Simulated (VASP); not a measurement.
The system is C7N.

```
CELL_PARAMETERS angstrom
0.00000 3.59893 3.59893
3.59893 0.00000 3.59893
3.59893 3.59893 0.00000
ATOMIC_POSITIONS crystal
C 0.50000 0.00000 0.00000
C 0.00000 0.50000 0.50000
C 0.00000 0.50000 0.00000
C 0.50000 0.00000 0.50000
C 0.00000 0.00000 0.50000
C 0.50000 0.50000 0.00000
C 0.50000 0.50000 0.50000
N 0.00000 0.00000 0.00000
```

| Property | Result |
| --- | --- |
| Program | VASP 6.6.1 |
| Task | relaxation of cell and atoms |
| Functional | PBE |
| Potentials or basis | VASP PAW PBE potentials, release 64 (C, N) |
| Cutoff | 600 eV |
| k mesh | 4 × 4 × 4 |
| Occupations | gaussian, width 0.1 eV |
| Spin | no spin polarisation |

At the start: pressure -28.7 GPa; volume 11.65 Å³/atom.

Q: Where does the relaxation end?

A: Over 4 steps the energy falls by 523.6 meV/atom and the volume is 7.51 Å³/atom (-35.6 %); space group Fm-3m (No. 225, to 0.05 Å).

The path:
```csv
step,energy change (eV),largest force (eV/Å),pressure (GPa),volume (Å³)
1,0.0000,0.0000,-28.66,93.23
2,-3.7548,0.0000,-15.56,67.83
3,-4.1849,0.0000,1.75,59.33
4,-4.1887,0.0000,-0.32,60.06
```

Final structure:
```yaml
crystal:
  lattice:
    - [0.00000, 3.10822, 3.10822]
    - [3.10822, 0.00000, 3.10822]
    - [3.10822, 3.10822, 0.00000]
  atoms:
    - { symbol: C, position: [0.50000, 0.00000, 0.00000] }
    - { symbol: C, position: [0.00000, 0.50000, 0.50000] }
    - { symbol: C, position: [0.00000, 0.50000, 0.00000] }
    - { symbol: C, position: [0.50000, 0.00000, 0.50000] }
    - { symbol: C, position: [0.00000, 0.00000, 0.50000] }
    - { symbol: C, position: [0.50000, 0.50000, 0.00000] }
    - { symbol: C, position: [0.50000, 0.50000, 0.50000] }
    - { symbol: N, position: [0.00000, 0.00000, 0.00000] }
```

Caveat: the k points lie up to 0.44 Å⁻¹ apart in the final cell; the volume moved by over 15 % at a fixed basis, so the end points are rough.

Timing: the PBE cell relaxation behind this (8 atoms in its input) took 1.8 min of wall time on one MPI rank of Intel Xeon 6975P-C (Granite Rapids). Launch command: `mpirun -np 1 vasp_std > vasp.out`. The host was shared with other jobs.

A second look at the settings:

There is a warning in the output of the VASP run above:

```
Your highest band is occupied at some k-points! Unless you are
performing a calculation for an insulator or semiconductor, without
unoccupied bands, you have included TOO FEW BANDS!! Please increase
the parameter NBANDS in file INCAR to ensure that the highest band
is unoccupied at all k-points. It is always recommended to include
a few unoccupied bands to accelerate the convergence of
molecular-dynamics runs (even for insulators or semiconductors),
since the presence of unoccupied bands improves wavefunction
prediction and helps to suppress 'band-crossings'.
```

With 21 bands the highest one wasn't always empty. A run without an empty band can't tell whether further states should be occupied, and if they should, its results are off.

So the calculation was run again with this line in the INCAR, and nothing else changed:

```
NBANDS = 30
```

The warning no longer appears.

|  | first run | second run |
| --- | --- | --- |
| energy per atom, σ → 0 (eV) | -4.5678 | -4.5703 |
| relaxed volume per atom (Å³) | 7.51 | 7.48 |

With the change the energy per atom falls by 0.0025 eV. As far as this setting goes, the second run's values are the better ones. But the second run ends far from its input cell, whose plane waves it kept, so it should be relaxed again from there. The other settings and the input cell are as before, and weren't tested.

Both runs used VASP 6.6.1, the later one in a build with local bug fixes that don't change this comparison. The second took 94 s on one core of an Intel Xeon Platinum 8259CL, on a shared host.
